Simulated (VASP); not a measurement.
Al:

```
Al
1.0
     2.44441   -2.98715    0.00000
     2.44441    2.98715    0.00000
     0.00000    0.00000    7.37941
Al
6
Direct
  0.20790 0.79210 0.66773
  0.79210 0.20790 0.66773
  0.79210 0.20790 0.33227
  0.20790 0.79210 0.33227
  0.29220 0.70780 0.00000
  0.70780 0.29220 0.00000
```

The cell was built from a structure type or drawn by symmetry, and may not be a known phase.

```yaml
Program: VASP 6.6.1
Task: relaxation of cell and atoms
Functional: PBE
Potentials_or_basis: VASP PAW PBE potentials, release 64 (Al)
Cutoff: 600 eV
k_mesh: 4 × 4 × 4
Occupations: gaussian, width 0.1 eV
Spin: no spin polarisation
```

At the start: pressure 16.3 GPa; volume 17.96 Å³/atom.

How do energy, volume and symmetry change on relaxing?

Over 24 steps the energy falls by 346.0 meV/atom and the volume is 20.09 Å³/atom (+11.9 %); space group Cmmm (No. 65, to 0.1 Å) before, P4/mmm (No. 123, to 0.1 Å).

The path:
```csv
step,energy change (eV),largest force (eV/Å),pressure (GPa),volume (Å³)
1,0.0000,0.5458,16.30,107.77
2,-1.1223,0.3608,-2.42,138.75
3,-1.1605,0.4270,-0.24,132.50
4,-1.1610,0.4209,-0.46,133.09
5,-1.2148,0.3851,-0.62,132.51
6,-1.3897,0.3942,-1.23,130.70
7,-1.7826,0.4805,-1.74,126.81
8,0.2322,4.8673,8.88,117.94
9,-1.7709,0.6229,-1.50,126.24
10,-1.7538,0.8024,0.35,122.25
11,-1.8524,0.5931,-1.13,124.85
12,-1.8666,0.5179,-0.71,123.84
13,-1.8959,0.4325,-0.36,122.61
14,-1.8977,0.4990,-0.24,122.24
15,-1.9606,0.4392,-0.25,121.76
16,-2.0312,0.3195,-0.24,120.86
17,-1.9145,0.3801,1.65,118.87
18,-2.0412,0.2555,0.02,120.40
19,-2.0624,0.1925,0.30,120.10
20,-2.0628,0.2038,0.36,120.05
21,-2.0724,0.1386,0.02,120.54
22,-2.0738,0.0998,-0.15,120.83
23,-2.0756,0.0481,-0.10,120.69
24,-2.0761,0.0123,-0.06,120.56
```

Final structure:
```
Al
1.0
     2.68280   -2.67504    0.00000
     2.68280    2.67504    0.00000
     0.00000    0.00000    8.39977
Al
6
Direct
  0.24998 0.75002 0.66688
  0.75002 0.24998 0.66688
  0.75002 0.24998 0.33312
  0.24998 0.75002 0.33312
  0.24998 0.75002 0.00000
  0.75002 0.24998 0.00000
```

Caveat: the k points lie up to 0.41 Å⁻¹ apart in the final cell; the highest band isn't always empty, so the run may have too few bands.

The PBE cell relaxation behind this (6 atoms in its input) took 3.5 min (wall time) on one MPI rank of Intel Xeon Platinum 8488C (Sapphire Rapids). The command was `mpirun -np 1 vasp_std > vasp.out`. The host was shared with other jobs, which can slow a run.

Checking the settings:

The output of the VASP run above holds a warning:

```
Your highest band is occupied at some k-points! Unless you are
performing a calculation for an insulator or semiconductor, without
unoccupied bands, you have included TOO FEW BANDS!! Please increase
the parameter NBANDS in file INCAR to ensure that the highest band
is unoccupied at all k-points. It is always recommended to include
a few unoccupied bands to accelerate the convergence of
molecular-dynamics runs (even for insulators or semiconductors),
since the presence of unoccupied bands improves wavefunction
prediction and helps to suppress 'band-crossings'.
```

With 13 bands the highest one wasn't always empty. A run without an empty band can't tell whether further states should be occupied, and if they should, its results are off.

The run was repeated with this line in the INCAR, and nothing else changed:

```
NBANDS = 19
```

The warning no longer appears.

|  | first run | second run |
| --- | --- | --- |
| relaxed volume per atom (Å³) | 20.09 | 20.17 |
| relaxed length of the third cell vector (Å) | 8.400 | 8.420 |

Here the values hardly move, which could only be known by checking. The table's cell vectors are those of the input file, which needn't be the axes named or drawn above.

Both runs used VASP 6.6.1, the later one in a build with local bug fixes. The second took 5.7 min on one core of an Intel Xeon 6975P-C, on a shared host.
